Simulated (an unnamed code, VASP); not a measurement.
# Cross-check of TaC between VASP and the unnamed code, part 2 of 2

One calculation is typed for both programs; each brings its own data sets. How far apart do they land? The cell is taken from a series of runs on this material, whose earlier steps may have relaxed, scaled, displaced or heated it; both programs get it as it stands.

VASP 6.6.1 and the unnamed code.

So far: The starting structure; VASP: elastic constants, LDA.

## (3) the unnamed code: elastic constants, LDA

Level of this step: the unnamed code beside VASP: Kohn-Sham DFT, plane waves, LDA (unnamed code).

The unnamed code runs on its default PAW (the set named soft_2) files.

The same cell, functional (in two slightly different forms), mesh and smearing now go to the unnamed code, which takes its cutoff from its data sets.

Contents of input.yaml:

```yaml
crystal:
  lattice:
    - [0.0, 2.223, 2.223]
    - [2.223, 0.0, 2.223]
    - [2.223, 2.223, 0.0]
  atoms:
    - { symbol: Ta, position: [0.0, 0.0, 0.0] }
    - { symbol: C, position: [0.5, 0.5, 0.5] }
kpoints:
  mp_grid: { grid: [30, 30, 30] }
hamiltonian:
  xc: lda
scf:
  occupations: { method: methfessel_paxton, width: 0.25 }
output:
  forces: true
  stress: true
  eigenvalues: true
elastic:
  mode: relaxed_ion
  stencil: two_point
  amplitude: 0.01
```

Started as:

```bash
> dft run input.yaml --threads 4 --pin off --max-ram 16384MiB --backend cpu --events-out ev --progress --plain --runs-dir out
```

Numbers of over 12 decimals in the logs are rounded to 6 here.

What it wrote:

```text
Engine: dft, aarch64-unknown-linux-gnu
Pseudopotentials: kind: paw
Pseudopotential: Ta, paw, valence charge 13, recommended cutoff 420 eV (normal), Ta.paw
Pseudopotential: C, paw, valence charge 4, recommended cutoff 420 eV (normal), C.paw
Functional definition: SPW92
  exchange = slater_x
  correlation = pw_c
Crystal: 2 atoms, lattice volume = 21.971 Å³
Basis set: ecut = 420 eV, 411 PW (Γ)
Bands: 13, of which v1, the nominal top of the filled ones, is band 9 counted from 1 (8 counted from 0)
Symmetry: 48 space group operations
Space group: Fm-3m (ITA 225), of the structure as read, at distance tolerance 2.8e-5 Å
k-points: 752 of 27000
Non-local potential: Ta, projectors of the file, l = 0: 3, l = 1: 2, l = 2: 2, l = 3: 1
Non-local potential: C, projectors of the file, l = 0: 2, l = 1: 2, l = 2: 1
PAW form: soft (Blöchl's): semilocal exchange-correlation on the pseudo side does not see the compensation charge
PAW frozen core: Ta, regenerated for the run's functional, and the local potential with it (the file was generated under x = pbe(κ = 0.804, μ = 0.219515), c = pbe(β = 0.066725))
PAW frozen core: C, regenerated for the run's functional, and the local potential with it (the file was generated under x = pbe(κ = 0.804, μ = 0.219515), c = pbe(β = 0.066725))
PAW one-centre angular grid: Ta, 590 points (default); XC on 64 Gauss nodes
PAW one-centre angular grid: C, 110 points (default); XC on 64 Gauss nodes
Initial density: superposition of atomic densities (neutral atoms: chi_scale 0, normalization atom), corrected by the library's trained network
Initial wavefunctions: pseudopotential atomic-orbital guess
Functional: x = slater, c = lda
SCF iter   1: F=—  HF=-9926.964221 eV  |F-HF|=—  |Δ(HF+E_count)|=         —  Δρ=7.80e-3  dr2=1.58e-2  ethr=1.77e-3  ⟨swp⟩=5.1  Hψ=112222  notcnv=0
automatic band count: the SCF goes on with 17 bands, as 13 were too few: the levels above may hold too much charge
preconditioner: auto → none  [metal: Δε(μ)=0.006 eV  Ē_g=14.625 eV  σ=0.250 eV  W_gap=0.02  n_scr=8 (ndim 8)  ℏωp=23.8 eV  f_vac=0.000  D(μ)=0.62/eV (n_scr^D=0)  sad-step TF]
SCF iter   2: F=—  HF=-9926.962683 eV  |F-HF|=—  |Δ(HF+E_count)|=   1.54e-3  S|Δr|=    0.00e0  Δρ=5.73e-3  dr2=9.25e-3  ethr=9.31e-5  ⟨swp⟩=1.0  Hψ=18800  notcnv=0
SCF iter   3: F=—  HF=-9926.960565 eV  |F-HF|=—  |Δ(HF+E_count)|=   2.12e-3  S|Δr|=    0.00e0  Δρ=1.12e-3  dr2=3.06e-4  ethr=5.44e-5  ⟨swp⟩=1.4  Hψ=11300  notcnv=0
SCF iter   4: F=—  HF=-9926.960454 eV  |F-HF|=—  |Δ(HF+E_count)|=   1.11e-4  S|Δr|=    0.00e0  Δρ=1.10e-4  dr2=2.46e-6  ethr=1.80e-6  ⟨swp⟩=1.5  Hψ=11371  notcnv=0
SCF iter   5: F=—  HF=-9926.960454 eV  |F-HF|=—  |Δ(HF+E_count)|=   2.28e-7  S|Δr|=    0.00e0  Δρ=2.34e-5  dr2=1.31e-7  ethr=1.45e-8  ⟨swp⟩=2.1  Hψ=16723  notcnv=0
SCF iter   6: F=—  HF=-9926.960454 eV  |F-HF|=—  |Δ(HF+E_count)|=   2.67e-7  S|Δr|=    0.00e0  Δρ=3.49e-6  dr2=1.58e-9  ethr=7.68e-10  ⟨swp⟩=2.2  Hψ=13399  notcnv=0
SCF iter   7: F=—  HF=-9926.960454 eV  |F-HF|=—  |Δ(HF+E_count)|=  4.37e-10  S|Δr|=    0.00e0  Δρ=2.38e-7  dr2=3.90e-12  ethr=9.27e-12  ⟨swp⟩=2.2  Hψ=13944  notcnv=0
SCF iter   8: F=-9926.960454 eV  HF=-9926.960454 eV  |F-HF|=1.82e-12  |Δ(HF+E_count)|=  5.46e-12  S|Δr|=    0.00e0  Δρ=1.12e-8  dr2=9.16e-15  ethr=1.00e-12  ⟨swp⟩=8.7  Hψ=53615  notcnv=0
SCF 1 converged in 8 iterations: F = -9926.960454 eV  dr2 = 9.16e-15
  greatest PAW one-centre occupation: 1.000 electrons in one spin orbital (limit 2), on the Ta atom at site 0 (counted from 0), in its partial waves of l = 0
Crystal: 2 atoms, lattice volume = 21.751 Å³
Bands: 17, of which v1, the nominal top of the filled ones, is band 9 counted from 1 (8 counted from 0)
Symmetry: 16 space group operations
k-points: 1992 of 27000
Initial density: handed on by an earlier stage of this run
Initial wavefunctions: those handed on with the density
iter 1 solved again at ethr=1.19e-5 eV; its pass at ethr=3.10e-3 eV (dr2=2.02e-3 eV) is discarded
SCF iter   1: F=—  HF=-9926.966125 eV  |F-HF|=—  |Δ(HF+E_count)|=         —  Δρ=3.14e-3  dr2=2.03e-3  ethr=1.19e-5  ⟨swp⟩=1.4  Hψ=182960  notcnv=0  defer=1316
preconditioner: auto → none  [metal: Δε(μ)=0.002 eV  Ē_g=14.787 eV  σ=0.250 eV  W_gap=0.01  n_scr=8 (ndim 8)  ℏωp=23.9 eV  f_vac=0.000  D(μ)=0.61/eV (n_scr^D=0)]
[...]
SCF 2 converged in 7 iterations: F = -9926.965443 eV  dr2 = 9.02e-14
Crystal: 2 atoms, lattice volume = 22.191 Å³
[...]
preconditioner: auto → none  [metal: Δε(μ)=0.006 eV  Ē_g=14.536 eV  σ=0.250 eV  W_gap=0.02  n_scr=8 (ndim 8)  ℏωp=23.6 eV  f_vac=0.000  D(μ)=0.62/eV (n_scr^D=0)]
[...]
SCF 3 converged in 6 iterations: F = -9926.945290 eV  dr2 = 1.17e-14
Crystal: 2 atoms, lattice volume = 21.970 Å³
Symmetry: 8 space group operations
k-points: 3736 of 27000
[...]
eigensolver tolerance schedule calibrated: the retry pair's looser diagonalisation under-reported the residual by θ = 0.47 (0.11/decade); ethr = c·dr2/N_el runs at the constant in force after the calibration composes with the one it found (an armed cap, an earlier calibration), c = 8.8e-2
preconditioner: auto → none  [metal: Δε(μ)=0.001 eV  Ē_g=14.656 eV  σ=0.250 eV  W_gap=0.00  n_scr=8 (ndim 8)  ℏωp=23.8 eV  f_vac=0.000  D(μ)=0.62/eV (n_scr^D=0)]
[...]
SCF iter   4: F=—  HF=-9926.959217 eV  |F-HF|=—  |Δ(HF+E_count)|=   1.11e-8  S|Δr|=    0.00e0  Δρ=9.56e-7  dr2=4.98e-11  ethr=4.21e-10  ⟨swp⟩=1.0  Hψ=53080  notcnv=0  defer=6694
SCF iter   5: F=—  HF=-9926.959217 eV  |F-HF|=—  |Δ(HF+E_count)|=  1.27e-11  S|Δr|=    0.00e0  Δρ=1.32e-7  dr2=9.06e-13  ethr=2.58e-13 (applied; sched 1.00e-12)  ⟨swp⟩=2.1  Hψ=85985  notcnv=0  defer=9018
SCF iter   6: F=-9926.959217 eV  HF=-9926.959217 eV  |F-HF|=3.64e-12  |Δ(HF+E_count)|=  1.09e-11  S|Δr|=    0.00e0  Δρ=1.02e-8  dr2=1.07e-14  ethr=1.00e-12  ⟨swp⟩=4.2  Hψ=163466  notcnv=0
SCF 4 converged in 6 iterations: F = -9926.959217 eV  dr2 = 1.07e-14
iter 1 solved again at ethr=9.96e-10 eV; its pass at ethr=3.10e-3 eV (dr2=1.69e-7 eV) is discarded
SCF iter   1: F=—  HF=-9926.959216 eV  |F-HF|=—  |Δ(HF+E_count)|=         —  Δρ=8.07e-5  dr2=1.53e-7  ethr=9.96e-10  ⟨swp⟩=2.7  Hψ=327935  notcnv=0  defer=6152
preconditioner: auto → none  [metal: Δε(μ)=0.000 eV  Ē_g=14.656 eV  σ=0.250 eV  W_gap=0.00  n_scr=8 (ndim 8)  ℏωp=23.8 eV  f_vac=0.000  D(μ)=0.62/eV (n_scr^D=0)]
SCF iter   2: F=—  HF=-9926.959217 eV  |F-HF|=—  |Δ(HF+E_count)|=   2.78e-7  S|Δr|=    0.00e0  Δρ=3.97e-5  dr2=2.82e-8  ethr=8.98e-10  ⟨swp⟩=1.0  Hψ=52838  notcnv=0  defer=6152
SCF iter   3: F=—  HF=-9926.959217 eV  |F-HF|=—  |Δ(HF+E_count)|=   9.67e-8  S|Δr|=    0.00e0  Δρ=4.11e-6  dr2=3.70e-10  ethr=1.66e-10  ⟨swp⟩=1.0  Hψ=52838  notcnv=0  defer=6152
SCF iter   4: F=—  HF=-9926.959217 eV  |F-HF|=—  |Δ(HF+E_count)|=   1.03e-9  S|Δr|=    0.00e0  Δρ=2.24e-7  dr2=1.03e-11  ethr=2.17e-12  ⟨swp⟩=1.2  Hψ=54395  notcnv=0  defer=6152
SCF iter   5: F=—  HF=-9926.959217 eV  |F-HF|=—  |Δ(HF+E_count)|=  3.64e-12  S|Δr|=    0.00e0  Δρ=6.12e-8  dr2=8.08e-13  ethr=6.04e-14 (applied; sched 1.00e-12)  ⟨swp⟩=2.4  Hψ=73723  notcnv=0  defer=10308
SCF iter   6: F=-9926.959217 eV  HF=-9926.959217 eV  |F-HF|=7.28e-12  |Δ(HF+E_count)|=  9.09e-12  S|Δr|=    0.00e0  Δρ=1.35e-8  dr2=3.47e-14  ethr=1.00e-12  ⟨swp⟩=4.0  Hψ=169705  notcnv=0
SCF 5 converged in 6 iterations: F = -9926.959217 eV  dr2 = 3.47e-14
SCF converged after 8 iterations
Stability not checked: this state was not tested for a lower state beside it, because cold or Methfessel-Paxton smearing, or corrected tetrahedra, fill the levels in a way that the test cannot read (fill_not_monotonic; see scf.lower_state_search)
Free energy (F): -9926.960454 eV
Harris-Foulkes:  -9926.960454 eV  (|F-HF|=1.82e-12)
Internal energy: -9926.960752 eV  (E = F + TS)
E sigma→0 (E₀):  -9926.960528 eV
Entropy (-TS):   0.000298 eV (0.149 meV/atom)
Fermi energy:    19.789727 eV
--- Per-component energies (eV) ---
  E_band       = -67.170598
  E_kinetic    = 457.644917
  E_local      = -556.149827  (includes V_loc(G=0)·N_el)
  E_nonlocal   = 47.798568
  E_hartree    = 187.552084
  E_xc         = -266.302594
  E_vxc        = -265.645891  (∫ρ·V_xc dr)
  E_paw        = -8240.727746  (= ΣΔE_a)
  E_vpaw       = -125.922673  (= ΣTr[D̂ρ^β])
  E_aug_tail   = 0.000137  (compensation charges beyond the density's cutoff)
  E_ewald      = -1557.098026
  E_core_change = 0.321735  (= ΣΔE_core)
  E_smearing   = 0.000298  (= −TS)
  E_closure    = 0.000000  (closes the sum)
  Σ components = -9926.960454   (vs F -9926.960454, Δ=0.00e0)
--- Forces (eV/Å), atoms counted from 1 ---
  atom   1  Ta    -0.00000000     0.00000000     0.00000000
  atom   2  C      0.00000000    -0.00000000     0.00000000
  max |Σ_I F_I| component: 7.43e-30 eV/Å
--- Stress (GPa, compression-positive) ---
       -7.490036      -0.000000      -0.000000
        0.000000      -7.490036       0.000000
        0.000000       0.000000      -7.490036
  P = ⅓ Tr σ = -7.4900 GPa (-74.900 kbar)
--- Band table (eV; the first three rows and the last of 752) ---
  k-point 0: bands = [... 5 lower, 18.4179, 18.4179, 18.4179, 19.3420, 19.3420, 19.3420, 20.4324, 20.4324, ... 4 higher]
  k-point 1: bands = [... 5 lower, 18.2155, 18.3764, 18.3764, 19.1275, 19.1275, 19.4779, 20.7509, 20.7509, ... 4 higher]
  k-point 2: bands = [... 5 lower, 17.7794, 18.1405, 18.1405, 18.9306, 18.9306, 19.7213, 21.3701, 21.3701, ... 4 higher]
  k-point 751: bands = [... 5 lower, 14.5316, 14.8226, 14.8523, 21.0957, 21.7101, 23.8926, 24.7570, 26.2944, ... 4 higher]
--- Elastic constants: 2 strain directions × 2 members + reference (group order 48) ---
  dense FFT box of the reference and of every strained cell: 24×24×24
  strains applied: 11, 23; error gains: componentwise 1.00 (the most a stress slope's error grows in a printed constant), spectral 1.73 (1 for all six strains in a standard setting)
  C = ∂σ_k/∂η_j (tension-positive GPa; Voigt order 11 22 33 23 13 12):
       743.019    119.909    119.909      0.000      0.000     -0.000
       119.909    743.019    119.909     -0.000      0.000      0.000
       119.909    119.909    743.019     -0.000     -0.000      0.000
        -0.000      0.000      0.000    184.305      0.000     -0.000
        -0.000      0.000     -0.000     -0.000    184.305      0.000
         0.000     -0.000      0.000     -0.000      0.000    184.305
  reference stress σ⁰ (GPa):      7.490      7.490      7.490     -0.000      0.000     -0.000
  C* (energy form; C + prestress term) asymmetry max|C*_kj − C*_jk| = 2.842e-14 GPa — a small one proves nothing (zero by symmetry where the batch's group is 432, −43m or m−3m); a large one is finite-difference/SCF noise where every solve meets its electron count
  moduli (Voigt/Reuss/Hill, GPa): K = 327.61/327.61/327.61   G = 235.21/220.30/227.75   E = 554.71   ν = 0.218
  mechanically stable: yes (min eigenvalue of sym C = 184.31 GPa)
  strain η (Voigt 11):  stress-route row diagonal C_11 = 743.02 GPa, energy-path curvature d²(F+E_count+ΔE)/dδ²/Ω₀ = 742.52 GPa
         δ    σ_11 (GPa)             F (eV)   n_scf  n_hpsi   n_pw
    -1.000e-2      -0.3600       -9926.9654428       7  497583    444   relax 0 steps, max|allowed force component| 1.28e-30 eV/Å
     1.000e-2      14.5003       -9926.9452897       6  432425    449   relax 0 steps, max|allowed force component| 1.97e-31 eV/Å
  strain η (Voigt 23):  stress-route row diagonal C_44 = 184.31 GPa, energy-path curvature d²(F+E_count+ΔE)/dδ²/Ω₀ = 180.60 GPa
         δ    σ_23 (GPa)             F (eV)   n_scf  n_hpsi   n_pw
    -1.000e-2      -1.8431       -9926.9592168       6  874195    444   relax 0 steps, max|allowed force component| 1.14e-29 eV/Å
     1.000e-2       1.8431       -9926.9592168       6  776540    444   relax 0 steps, max|allowed force component| 5.92e-30 eV/Å
```

Elapsed: 46 s, on 4 threads of Arm Neoverse V2, shared host; peak memory 1.5 GiB.

Reading the cycles: dr2 is the Hartree energy of the density residual (eV), the measure of convergence; HF is the Harris–Foulkes estimate of the energy, which meets the free energy F at convergence.

## (4) Side by side

Known differences besides the potentials themselves: the two LDA forms differ slightly; the data sets hold 17 valence electrons in the unnamed code (on its default PAW (the set named soft_2) files) and 15 in VASP; the cutoff is 420 eV in the unnamed code and 600 eV in VASP; VASP's log shows a relativistic correction to its local exchange, the unnamed code's none; VASP takes each elastic constant from one size of strain, the unnamed code from those that its log lists. Total energies have different zeros and are not compared.

Compared:

| quantity | unnamed code | VASP | difference |
| --- | --- | --- | --- |
| C11 (GPa) | 743.0 | 760.8 | -2.34 % |
| C22 (GPa) | 743.0 | 760.8 | -2.34 % |
| C33 (GPa) | 743.0 | 760.8 | -2.34 % |
| C12 (GPa) | 119.9 | 129.0 | -7.03 % |
| C13 (GPa) | 119.9 | 129.0 | -7.03 % |
| C23 (GPa) | 119.9 | 129.0 | -7.03 % |
| C44 (GPa) | 184.3 | 183.8 | +0.30 % |
| C55 (GPa) | 184.3 | 183.8 | +0.30 % |
| C66 (GPa) | 184.3 | 183.8 | +0.30 % |

## (5) Summary of results

- difference in C12 (elastic constants, LDA): -7.0 %

The difference in C12 is -7.0 % (elastic constants, LDA), beyond the 5 % picked in this series as the mark of a large difference. The data sets hold unlike numbers of valence electrons (17 in the unnamed code and 15 in VASP), so part of the differences may come from the potentials. How closely two codes agree says nothing of how well the functional describes the real material.

## Correction: elastic constants of a cell under stress

The input and log of the run discussed here aren't shown above.

The cell of VASP's elastic run of TaC at LDA isn't at equilibrium: it stands at a pressure of -5.9 GPa. IBRION = 6 differentiates the stress times the volume, which gives the slope of stress against strain only at zero stress. Otherwise the constants that change the volume, C11 to C33, come out too low in a compressed cell and too high in a stretched one, each by about the size of the stress along its axis, and VASP doesn't warn of it.

The slopes can be measured directly. The cell is stretched and compressed by 1 % along x, y and z, the atoms are relaxed in each of the six cells, and the stresses are differenced. Six more cells at 0.5 % test the step. Changes to INCAR:

```diff
-ISIF = 3
+ISIF = 2
-IBRION = 6
+IBRION = 2
-NFREE = 2
-POTIM = 0.015
-NSW = 1
+NSW = 40
-KPAR = 2
+KPAR = 8
+EDIFFG = -0.002
```

KPAR shares the k points among the ranks. The first run was on 2 MPI ranks of AMD EPYC 9R45 (Zen 5), shared host. The new runs used another build of VASP 6.6.1, on 8 MPI ranks of AMD EPYC (Zen 4) in a virtual machine, shared host. In GPa, with Cij and Cji averaged:

| constant | first run | from ±1 % | from ±0.5 % | unnamed code |
| --- | --- | --- | --- | --- |
| C11 | 760.8 | 755.3 | 755.3 | 743.0 |
| C12 | 129.0 | 123.4 | 124.0 | 119.9 |
| mean of the nine (Voigt bulk modulus) | 339.6 | 334.0 | 334.5 | 327.6 |

Halving the strain moves no constant by more than 0.7 GPa. On average the direct constants lie 5.6 GPa below the first ones, close to the 5.9 GPa expected from the pressure. The unnamed code's mean less VASP's goes from -12.0 to -6.4 GPa. The shear constants weren't repeated. Relaxing the cell to zero stress before an elastic run avoids the question.

[Lines on the potential files, build, host, timing and source positions are cut from VASP's logs without a mark.]

[Logs are printed without paths, hosts, clocks, repeated set-up lines and the standing remarks that a program may print on its own settings, such as how far it seeks lower states.]

[Hosts, paths, dates, database ids (printed as entryN), source tags and the programs' standing remarks are cut or masked in the printed files.]

[VASP runs that did not converge can be left out without a line of their own.]
